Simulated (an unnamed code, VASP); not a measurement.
# TePtS: VASP beside the unnamed code

Aim: how closely do two programs agree when they are given the same cell, functional and k mesh? The cell is taken from a series of runs on this material, whose earlier steps may have relaxed, scaled, displaced or heated it; both programs get it as it stands.

Main program and level: unnamed code; plane waves, with VASP 6.6.1 beside it; PBE.

### 1. Set-up

The cell holds 3 atoms: 1 Pt, 1 S and 1 Te. Cell: a = 3.887 Å, b = 3.887 Å, c = 30.000 Å, α = 90.0°, β = 90.0°, γ = 120.0°. Vacuum lies along c.

As a file:

```xyz
3
Lattice="3.8869 0.0000 0.0000 -1.9435 3.3662 0.0000 0.0000 0.0000 30.0000" Properties=species:S:1:pos:R:3
Pt    0.0000    0.0000   10.0427
S     0.0000    2.2441   11.1973
Te    1.9435    1.1221    8.6600
```

### 2. VASP: zone-centre phonons, PBE, pair 1

Second derivatives magnify differences that forces hide, and they need a tight electronic threshold.

Lines of VASP's logs that name or quote its potential files are left out.

Input file INCAR:

```
SYSTEM = TePtS
PREC = Accurate
ENCUT = 500
EDIFF = 1E-08
NELM = 120
ISMEAR = 0
SIGMA = 0.01
LREAL = .FALSE.
ALGO = Normal
GGA = PE
NBANDS = 17
LASPH = .TRUE.
LORBIT = 11
LWAVE = .FALSE.
LCHARG = .FALSE.
ISIF = 2
LDIPOL = .TRUE.
IDIPOL = 3
DIPOL = 0.5 0.5 0.332
LVHAR = .TRUE.
IBRION = 8
GGA_COMPAT = .FALSE.
EFERMI = MIDGAP
NELMDL = -8
KPAR = 2
```

Input file POSCAR:

```
TePtS
1.0
    3.8869122637      0.0000000000      0.0000000000
   -1.9434561319      3.3661647626      0.0000000000
    0.0000000000      0.0000000000     30.0000000000
Pt S Te
1 1 1
Direct
    0.0000000000      0.0000000000      0.3347555245
    0.3333333333      0.6666666667      0.3732444523
    0.6666666667      0.3333333333      0.2886666897
```

Input file KPOINTS:

```
Automatic mesh
0
Gamma
9 9 1
0 0 0
```

The projector-augmented-wave data sets are Pt, S and Te (PBE family, release 64).

Command:

```bash
mpirun -np 2 vasp_std
```

Numbers of over 12 decimals in the logs are rounded to 6 here.

The program printed:

```text
[banner, memory and clock lines left out]
running    2 mpi-ranks, on    1 nodes
 distrk:  each k-point on    1 cores,    2 groups
 distr:  one band on    1 cores,    1 groups

 POSCAR found type information on POSCAR PtS Te
 POSCAR found :  3 types and       3 ions
 LDA part: xc-table for (Slater+PW92), standard interpolation
 POSCAR, INCAR and KPOINTS ok, starting setup
 FFT: planning ... GRIDC
 FFT: planning ... GRID_SOFT
 FFT: planning ... GRID
 WAVECAR not read
 entering main loop
       N       E                     dE             d eps       ncg     rms          rms(c)
DAV:   1     0.166744359466E+03    0.16674E+03   -0.62980E+03   408   0.854E+02
DAV:   2     0.601600408938E+01   -0.16073E+03   -0.15282E+03   682   0.149E+02
DAV:   3    -0.147839009073E+02   -0.20800E+02   -0.20434E+02   535   0.682E+01
DAV:   4    -0.152138475945E+02   -0.42995E+00   -0.42921E+00   549   0.118E+01
DAV:   5    -0.152223718006E+02   -0.85242E-02   -0.85232E-02   613   0.168E+00
DAV:   6    -0.152225811652E+02   -0.20936E-03   -0.20936E-03   597   0.203E-01
DAV:   7    -0.152225827421E+02   -0.15769E-05   -0.15769E-05   632   0.196E-02
DAV:   8    -0.152225827754E+02   -0.33311E-07   -0.33276E-07   604   0.234E-03    0.128E+01
DAV:   9    -0.143794035352E+02    0.84318E+00   -0.57449E+00   565   0.216E+01    0.865E+00
DAV:  10    -0.142313256991E+02    0.14808E+00   -0.19412E+00   472   0.114E+01    0.353E+00
DAV:  11    -0.141748795372E+02    0.56446E-01   -0.20864E-01   580   0.355E+00    0.724E-01
DAV:  12    -0.141718865042E+02    0.29930E-02   -0.34585E-02   550   0.149E+00    0.399E-01
DAV:  13    -0.141718688211E+02    0.17683E-04   -0.29922E-03   589   0.389E-01    0.216E-01
DAV:  14    -0.141720958731E+02   -0.22705E-03   -0.11980E-03   498   0.168E-01    0.108E-01
[...]
DAV:  25    -0.141723887711E+02   -0.60004E-06   -0.10520E-08   445   0.397E-04    0.287E-04
DAV:  26    -0.141723891928E+02   -0.42169E-06   -0.40120E-09   411   0.187E-04    0.177E-04
DAV:  27    -0.141723894353E+02   -0.24243E-06   -0.26430E-09   426   0.170E-04    0.127E-04
DAV:  28    -0.141723895318E+02   -0.96506E-07   -0.42552E-10   428   0.117E-04    0.837E-05
DAV:  29    -0.141723895942E+02   -0.62457E-07   -0.89659E-11   410   0.553E-05    0.378E-05
DAV:  30    -0.141723896166E+02   -0.22403E-07    0.12441E-10   407   0.358E-05    0.122E-05
DAV:  31    -0.141723896291E+02   -0.12499E-07    0.21672E-10   390   0.296E-05    0.629E-06
DAV:  32    -0.141723896321E+02   -0.29509E-08    0.29931E-10   395   0.125E-05
   1 F= -.14172390E+02 E0= -.14172390E+02  d E =0.000000E+00
 Linear response reoptimize wavefunctions to high precision
DAV:   1    -0.141723896347E+02   -0.26362E-08    0.27264E-10   417   0.866E-06
DAV:   2    -0.141723896348E+02   -0.65484E-10    0.26041E-10   462   0.230E-06
 Linear response DOF=           6
 Linear response progress:
  Degree of freedom:   1/  6
       N       E                     dE             d eps       ncg     rms          rms(c)
RMM:   1    -0.254557773706E+00   -0.25456E+00   -0.25647E-01  2576   0.334E+00
RMM:   2    -0.248497185532E+00    0.60606E-02   -0.73507E-03  2138   0.523E-01    0.208E-01
RMM:   3    -0.248398435911E+00    0.98750E-04   -0.39471E-04  2119   0.126E-01    0.128E-01
RMM:   4    -0.248953335221E+00   -0.55490E-03   -0.67214E-04  2220   0.147E-01    0.218E-02
RMM:   5    -0.248900716726E+00    0.52618E-04   -0.41464E-05  2227   0.404E-02    0.100E-02
RMM:   6    -0.248893426977E+00    0.72897E-05   -0.10700E-05  2329   0.179E-02    0.232E-03
RMM:   7    -0.248883046592E+00    0.10380E-04   -0.17477E-06  2405   0.741E-03    0.147E-03
RMM:   8    -0.248871575149E+00    0.11471E-04   -0.25822E-07  2360   0.286E-03    0.321E-04
RMM:   9    -0.248871714021E+00   -0.13887E-06   -0.69056E-08  2511   0.621E-04    0.177E-04
RMM:  10    -0.248872531947E+00   -0.81793E-06   -0.24345E-08  2473   0.351E-04    0.322E-05
RMM:  11    -0.248872660377E+00   -0.12843E-06   -0.36018E-08  2531   0.995E-05    0.169E-05
[...]
RMM:   1    -0.309848575532E+00   -0.30985E+00   -0.42584E-01   866   0.348E+00
RMM:   2    -0.284305536605E+00    0.25543E-01   -0.17008E-02   725   0.737E-01    0.432E-01
RMM:   3    -0.277785553167E+00    0.65200E-02   -0.38106E-02   744   0.744E-01    0.337E-01
RMM:   4    -0.273170800396E+00    0.46148E-02   -0.43701E-03   694   0.289E-01    0.108E-01
RMM:   5    -0.273466758902E+00   -0.29596E-03   -0.67286E-04   715   0.121E-01    0.479E-02
RMM:   6    -0.273638185322E+00   -0.17143E-03   -0.27048E-05   732   0.298E-02    0.260E-02
RMM:   7    -0.273805011700E+00   -0.16683E-03   -0.22210E-05   733   0.214E-02    0.688E-03
RMM:   8    -0.273800736379E+00    0.42753E-05   -0.18389E-06   741   0.633E-03    0.491E-03
RMM:   9    -0.273819015469E+00   -0.18279E-04   -0.14732E-06   724   0.461E-03    0.244E-03
RMM:  10    -0.273859630520E+00   -0.40615E-04   -0.27664E-06   740   0.512E-03    0.136E-03
RMM:  11    -0.273898513326E+00   -0.38883E-04   -0.29358E-06   755   0.399E-03    0.885E-04
RMM:  12    -0.273904708496E+00   -0.61952E-05   -0.45029E-07   757   0.126E-03    0.473E-04
RMM:  13    -0.273904702148E+00    0.63477E-08   -0.12714E-06   784   0.134E-03    0.231E-04
RMM:  14    -0.273905493248E+00   -0.79110E-06    0.89696E-07   777   0.527E-04    0.163E-04
[...]
RMM:   8    -0.997951654273E-01   -0.51676E-06    0.11100E-08  2530   0.309E-04    0.128E-04
RMM:   9    -0.997950836048E-01    0.81822E-07    0.99847E-08  2497   0.105E-04    0.565E-05
RMM:  10    -0.997949421792E-01    0.14143E-06    0.23905E-08  2461   0.941E-05    0.130E-05
RMM:  11    -0.997950250157E-01   -0.82836E-07    0.32303E-10  2624   0.224E-05    0.813E-06
RMM:  12    -0.997950596555E-01   -0.34640E-07    0.32766E-08  2494   0.140E-05    0.447E-06
RMM:  13    -0.997950674548E-01   -0.77993E-08    0.43869E-08  2533   0.106E-05    0.130E-06
 first order change of Fermi-energy   0.18830E-03
 force on displaced ion       2 direction 1 :  -5.210  -0.000   0.001
 Linear response progress:
  Degree of freedom:   4/  6
       N       E                     dE             d eps       ncg     rms          rms(c)
RMM:   1    -0.136416993477E+00   -0.13642E+00   -0.59071E-03  1033   0.189E+00
RMM:   2    -0.130176522510E+00    0.62405E-02   -0.43730E-03   720   0.386E-01    0.271E-01
RMM:   3    -0.128280048292E+00    0.18965E-02   -0.13409E-02   743   0.419E-01    0.239E-01
RMM:   4    -0.126426540465E+00    0.18535E-02   -0.15679E-03   707   0.172E-01    0.101E-01
RMM:   5    -0.126472880672E+00   -0.46340E-04   -0.28249E-04   727   0.725E-02    0.245E-02
RMM:   6    -0.126559152596E+00   -0.86272E-04   -0.82273E-06   732   0.159E-02    0.148E-02
RMM:   7    -0.126675990919E+00   -0.11684E-03   -0.47707E-06   739   0.101E-02    0.543E-03
RMM:   8    -0.126712950212E+00   -0.36959E-04   -0.19998E-06   741   0.651E-03    0.261E-03
RMM:   9    -0.126731538756E+00   -0.18589E-04   -0.35776E-07   737   0.229E-03    0.145E-03
RMM:  10    -0.126778401626E+00   -0.46863E-04   -0.16854E-06   734   0.366E-03    0.856E-04
RMM:  11    -0.126797486246E+00   -0.19085E-04   -0.62763E-07   758   0.189E-03    0.321E-04
RMM:  12    -0.126808080627E+00   -0.10594E-04   -0.22573E-07   747   0.103E-03    0.211E-04
RMM:  13    -0.126809643389E+00   -0.15628E-05    0.65673E-07   791   0.946E-04    0.930E-05
RMM:  14    -0.126810858466E+00   -0.12151E-05   -0.13409E-06   782   0.455E-04    0.524E-05
[...]
RMM:  18    -0.126807609467E+00    0.43177E-06   -0.45335E-08   772   0.542E-05    0.450E-06
RMM:  19    -0.126807388960E+00    0.22051E-06    0.41454E-08   758   0.359E-05    0.255E-06
RMM:  20    -0.126807399031E+00   -0.10070E-07   -0.55837E-09   718   0.128E-05    0.111E-06
RMM:  21    -0.126807438594E+00   -0.39563E-07   -0.27150E-09   692   0.110E-05    0.505E-07
RMM:  22    -0.126807461005E+00   -0.22412E-07   -0.65272E-09   688   0.931E-06    0.539E-07
RMM:  23    -0.126807519124E+00   -0.58119E-07   -0.52425E-09   680   0.921E-06    0.796E-07
RMM:  24    -0.126807539002E+00   -0.19878E-07   -0.36355E-09   617   0.885E-06    0.321E-07
RMM:  25    -0.126807551745E+00   -0.12742E-07   -0.30304E-09   635   0.888E-06    0.948E-08
 first order change of Fermi-energy  -0.98127E+00
 force on displaced ion       2 direction 3 :  -0.000   0.000  -8.009
 Linear response progress:
  Degree of freedom:   5/  6
       N       E                     dE             d eps       ncg     rms          rms(c)
RMM:   1    -0.410643138173E-01   -0.41064E-01    0.31969E-02  3463   0.105E+00
RMM:   2    -0.408162379360E-01    0.24808E-03   -0.18172E-03  2356   0.219E-01    0.913E-02
RMM:   3    -0.407554050015E-01    0.60833E-04   -0.88058E-05  2277   0.554E-02    0.588E-02
RMM:   4    -0.407019587027E-01    0.53446E-04   -0.28004E-05  2373   0.335E-02    0.737E-03
RMM:   5    -0.406935077112E-01    0.84510E-05   -0.12136E-06  2464   0.701E-03    0.418E-03
RMM:   6    -0.406867974901E-01    0.67102E-05   -0.26784E-07  2459   0.304E-03    0.115E-03
RMM:   7    -0.406863925088E-01    0.40498E-06   -0.75547E-09  2501   0.776E-04    0.587E-04
RMM:   8    -0.406862959595E-01    0.96549E-07    0.28560E-08  2532   0.317E-04    0.243E-04
RMM:   9    -0.406862542189E-01    0.41741E-07    0.65620E-09  2520   0.119E-04    0.104E-04
RMM:  10    -0.406862481522E-01    0.60667E-08   -0.14727E-08  2483   0.751E-05    0.147E-05
 first order change of Fermi-energy   0.20788E-03
 force on displaced ion       3 direction 1 :  -8.185  -0.000  -0.000
 Linear response progress:
  Degree of freedom:   6/  6
       N       E                     dE             d eps       ncg     rms          rms(c)
RMM:   1    -0.768708036212E-01   -0.76871E-01    0.21693E-02  1101   0.114E+00
RMM:   2    -0.730790641200E-01    0.37917E-02   -0.27699E-03   727   0.312E-01    0.226E-01
RMM:   3    -0.710709577694E-01    0.20081E-02   -0.12170E-02   761   0.403E-01    0.210E-01
RMM:   4    -0.693483553762E-01    0.17226E-02   -0.13615E-03   715   0.165E-01    0.847E-02
RMM:   5    -0.692498326240E-01    0.98523E-04   -0.33468E-04   729   0.805E-02    0.321E-02
RMM:   6    -0.693519189316E-01   -0.10209E-03   -0.15671E-05   737   0.214E-02    0.182E-02
RMM:   7    -0.694330710944E-01   -0.81152E-04   -0.48686E-06   738   0.107E-02    0.603E-03
RMM:   8    -0.694693532507E-01   -0.36282E-04   -0.12618E-06   738   0.540E-03    0.430E-03
RMM:   9    -0.695073258302E-01   -0.37973E-04   -0.12579E-06   742   0.449E-03    0.184E-03
RMM:  10    -0.695562987817E-01   -0.48973E-04   -0.14337E-06   738   0.340E-03    0.919E-04
RMM:  11    -0.695792899568E-01   -0.22991E-04   -0.15464E-06   770   0.240E-03    0.343E-04
RMM:  12    -0.695889584139E-01   -0.96685E-05    0.13654E-06   759   0.871E-04    0.222E-04
RMM:  13    -0.695921827384E-01   -0.32243E-05    0.87190E-07   784   0.817E-04    0.132E-04
RMM:  14    -0.695912954803E-01    0.88726E-06    0.61003E-07   788   0.481E-04    0.741E-05
[...]
RMM:  19    -0.695886818043E-01    0.17974E-06   -0.13371E-07   765   0.309E-05    0.410E-06
RMM:  20    -0.695885628257E-01    0.11898E-06   -0.70397E-08   769   0.273E-05    0.265E-06
RMM:  21    -0.695885899115E-01   -0.27086E-07   -0.12020E-08   702   0.111E-05    0.141E-06
RMM:  22    -0.695886494058E-01   -0.59494E-07    0.26900E-09   699   0.930E-06    0.122E-06
RMM:  23    -0.695886893911E-01   -0.39985E-07   -0.15392E-09   673   0.631E-06    0.114E-06
RMM:  24    -0.695887292734E-01   -0.39882E-07   -0.48035E-10   687   0.636E-06    0.498E-07
RMM:  25    -0.695887474896E-01   -0.18216E-07    0.43584E-09   607   0.567E-06    0.297E-07
RMM:  26    -0.695887551361E-01   -0.76464E-08    0.42475E-09   620   0.559E-06    0.178E-07
 first order change of Fermi-energy   0.22638E+00
 force on displaced ion       3 direction 3 :   0.000  -0.000  -9.571
 Linear response finished
```

Parts of OUTCAR (step 2):

```text
ion  position               nearest neighbor table
   1  0.000  0.000  0.335-   2 2.52   2 2.52   2 2.52   3 2.64   3 2.64   3 2.64
   2  0.333  0.667  0.373-   1 2.52   1 2.52   1 2.52
   3  0.667  0.333  0.289-   1 2.64   1 2.64   1 2.64

  LATTYP: Found a hexagonal cell.
 ALAT       =     3.8869122637
 C/A-ratio  =     7.7182086872

 Subroutine GETGRP returns: Found  6 space group operations
 (whereof  6 operations were pure point group operations)

The static configuration has the point symmetry C_3v.

 Found     12 irreducible k-points:

   k-points           NKPTS =     12   k-points in BZ     NKDIM =     12   number of bands    NBANDS=     17

   dimension x,y,z NGX =    28 NGY =   28 NGZ =  224
   dimension x,y,z NGXF=    56 NGYF=   56 NGZF=  448

   ENCUT  =  500.0 eV  36.75 Ry    6.06 a.u.   7.09  7.09 54.70*2*pi/ulx,y,z

   NELECT =      22.0000    total number of electrons

 k-points in reciprocal lattice and weights: Automatic mesh
   0.00000000  0.00000000  0.00000000       0.012
   0.11111111 -0.00000000  0.00000000       0.074
   0.22222222 -0.00000000  0.00000000       0.074
   0.33333333  0.00000000  0.00000000       0.074
   0.44444444 -0.00000000  0.00000000       0.074
   0.11111111  0.11111111  0.00000000       0.074
   0.22222222  0.11111111  0.00000000       0.148
   0.33333333  0.11111111  0.00000000       0.148
   0.44444444  0.11111111  0.00000000       0.074
   0.22222222  0.22222222  0.00000000       0.074
   0.33333333  0.22222222  0.00000000       0.148
   0.33333333  0.33333333  0.00000000       0.025

 dipolmoment           0.000000      0.000000      0.106169 electrons x Angstroem

 average (electrostatic) potential at core
       1 -77.7017       2 -94.7517       3 -97.9981

  Total       -1.3965527     -1.3965527     -0.0891326      0.0000000     -0.0000000     -0.0000000
  in kB       -5.7004158     -5.7004158     -0.3638193      0.0000000     -0.0000000     -0.0000000
  external PRESSURE =      -3.9215503 kB  Pullay stress =       0.0000000 kB

  energy-cutoff  :      500.00
  volume of cell :      392.52
      direct lattice vectors                 reciprocal lattice vectors
     3.886912264  0.000000000  0.000000000     0.257273623  0.148536995  0.000000000
    -1.943456132  3.366164763  0.000000000     0.000000000  0.297073991  0.000000000
     0.000000000  0.000000000 30.000000000     0.000000000  0.000000000  0.033333333

 POSITION                                       TOTAL-FORCE (eV/Angst)
 -----------------------------------------------------------------------------------
      0.00000      0.00000     10.04267        -0.000000     -0.000000     -0.000728
     -0.00000      2.24411     11.19733        -0.000000     -0.000000     -0.027219
      1.94346      1.12205      8.66000         0.000000      0.000000      0.027947
 -----------------------------------------------------------------------------------
    total drift:                                0.000000     -0.000000      0.000098

 Eigenvectors and eigenvalues of the dynamical matrix
 ----------------------------------------------------

   1 f  =    8.306153 THz    52.189097 2PiTHz  277.063435 cm-1    34.351472 meV
             X         Y         Z           dx          dy          dz
      0.000000  0.000000 10.042666     0.000000    0.000000    0.364932
     -0.000000  2.244110 11.197334     0.000000    0.000000   -0.931023
      1.943456  1.122055  8.660001    -0.000000   -0.000000    0.004589

   2 f  =    6.745122 THz    42.380853 2PiTHz  224.993062 cm-1    27.895572 meV
             X         Y         Z           dx          dy          dz
      0.000000  0.000000 10.042666    -0.374262    0.165504    0.000000
     -0.000000  2.244110 11.197334     0.833252   -0.368476   -0.000000
      1.943456  1.122055  8.660001     0.045298   -0.020031   -0.000000

   3 f  =    6.745122 THz    42.380853 2PiTHz  224.993062 cm-1    27.895572 meV
             X         Y         Z           dx          dy          dz
      0.000000  0.000000 10.042666    -0.165504   -0.374262    0.000000
     -0.000000  2.244110 11.197334     0.368476    0.833252   -0.000000
      1.943456  1.122055  8.660001     0.020031    0.045298    0.000000

   4 f  =    5.285480 THz    33.209649 2PiTHz  176.304629 cm-1    21.858978 meV
             X         Y         Z           dx          dy          dz
      0.000000  0.000000 10.042666     0.000000    0.000000    0.547197
     -0.000000  2.244110 11.197334     0.000000    0.000000    0.210491
      1.943456  1.122055  8.660001    -0.000000   -0.000000   -0.810105

   5 f  =    4.941241 THz    31.046735 2PiTHz  164.822069 cm-1    20.435323 meV
             X         Y         Z           dx          dy          dz
      0.000000  0.000000 10.042666    -0.486381    0.215077   -0.000000
     -0.000000  2.244110 11.197334    -0.258159    0.114157    0.000000
      1.943456  1.122055  8.660001     0.730226   -0.322905    0.000000

   6 f  =    4.941241 THz    31.046735 2PiTHz  164.822069 cm-1    20.435323 meV
             X         Y         Z           dx          dy          dz
      0.000000  0.000000 10.042666    -0.215077   -0.486381    0.000000
     -0.000000  2.244110 11.197334    -0.114157   -0.258159   -0.000000
      1.943456  1.122055  8.660001     0.322905    0.730226   -0.000000

   7 f/i=    0.002172 THz     0.013646 2PiTHz    0.072444 cm-1     0.008982 meV
             X         Y         Z           dx          dy          dz
      0.000000  0.000000 10.042666    -0.740044   -0.045241    0.000000
     -0.000000  2.244110 11.197334    -0.299838   -0.018330    0.000000
      1.943456  1.122055  8.660001    -0.598923   -0.036614    0.000000

   8 f/i=    0.002172 THz     0.013646 2PiTHz    0.072444 cm-1     0.008982 meV
             X         Y         Z           dx          dy          dz
      0.000000  0.000000 10.042666    -0.045241    0.740044   -0.000000
     -0.000000  2.244110 11.197334    -0.018330    0.299838   -0.000000
      1.943456  1.122055  8.660001    -0.036614    0.598923   -0.000000

   9 f/i=    0.104079 THz     0.653947 2PiTHz    3.471700 cm-1     0.430436 meV
             X         Y         Z           dx          dy          dz
      0.000000  0.000000 10.042666    -0.000000   -0.000000   -0.753260
     -0.000000  2.244110 11.197334    -0.000000   -0.000000   -0.298144
      1.943456  1.122055  8.660001    -0.000000   -0.000000   -0.586267

 ELASTIC MODULI CONTR FROM IONIC RELAXATION (kBar)
 Direction    XX          YY          ZZ          XY          YZ          ZX
 --------------------------------------------------------------------------------
 XX        -129.5995    -75.6313   -117.6797      0.0000     50.3590     -0.0000
 YY         -75.6313   -129.5995   -117.6797      0.0000    -50.3590      0.0000
 ZZ        -117.6797   -117.6797   -136.8068      0.0000     -0.0000     -0.0000
 XY           0.0000      0.0000      0.0000    -26.9841      0.0000     45.9964
 YZ          50.3590    -50.3590     -0.0000      0.0000   -109.9818      0.0000
 ZX          -0.0000      0.0000     -0.0000     45.9964      0.0000    -89.8309
 --------------------------------------------------------------------------------

 vacuum level on the upper side and lower side of the slab         2.809         1.340
```

The gap is read on the k-mesh alone, so it is an upper bound where the band edges lie off the mesh. Energies printed during the response cycles are not total energies of the cell.

### Rerun: the dipole correction in a response run

The input of VASP's phonon run in step 2 combines linear response (IBRION = 8) with the dipole correction (LDIPOL). VASP doesn't warn of that, but in this version the combination can spoil the modes that move atoms along the normal.

The rerun leaves the dipole correction out. Changes to INCAR:

```diff
-LDIPOL = .TRUE.
-IDIPOL = 3
-DIPOL = 0.5 0.5 0.332
-LVHAR = .TRUE.
```

VASP rounds the bands to 20 for these ranks. Before and after:

| run | LDIPOL |
| --- | --- |
| first run | on |
| rerun | off |
| finite displacements | on |

The modes in cm⁻¹, with imaginary ones negative and each column sorted, so that a row need not be the same vibration throughout:

| no. | first run | rerun | finite displacements |
| --- | --- | --- | --- |
| 1 | -3.5 | -0.1 | 0.0 |
| 2 | -0.1 | -0.1 | 0.0 |
| 3 | -0.1 | 0.0 | 0.0 |
| 4 | 164.8 | 164.8 | 164.8 |
| 5 | 164.8 | 164.8 | 164.8 |
| 6 | 176.3 | 177.0 | 176.8 |
| 7 | 225.0 | 225.0 | 224.9 |
| 8 | 225.0 | 225.0 | 224.9 |
| 9 | 277.1 | 275.8 | 275.9 |

Finite displacements (IBRION = 6) are an independent check, and do work with the dipole correction. Row by row, the rerun and that check differ by at most 0.2 cm⁻¹. The first run was on 2 MPI ranks of Intel Xeon Platinum 8488C (Sapphire Rapids), shared host. The new runs used another build of VASP 6.6.1, on 8 MPI ranks of AMD EPYC (Zen 3) in a virtual machine, shared host.

Row by row, the first run and the rerun differ by at most 3.5 cm⁻¹. The other numbers above are still those of the first settings.

(Continued in part 2 of 3.)

[Lines on the potential files, build, host, timing and source positions are cut from VASP's logs without a mark.]

[Logs are printed without paths, hosts, clocks, repeated set-up lines and the standing remarks that a program may print on its own settings, such as how far it seeks lower states.]

[Hosts, paths, dates, database ids (printed as entryN), source tags and the programs' standing remarks are cut or masked in the printed files.]

[VASP runs that did not converge can be left out without a line of their own.]
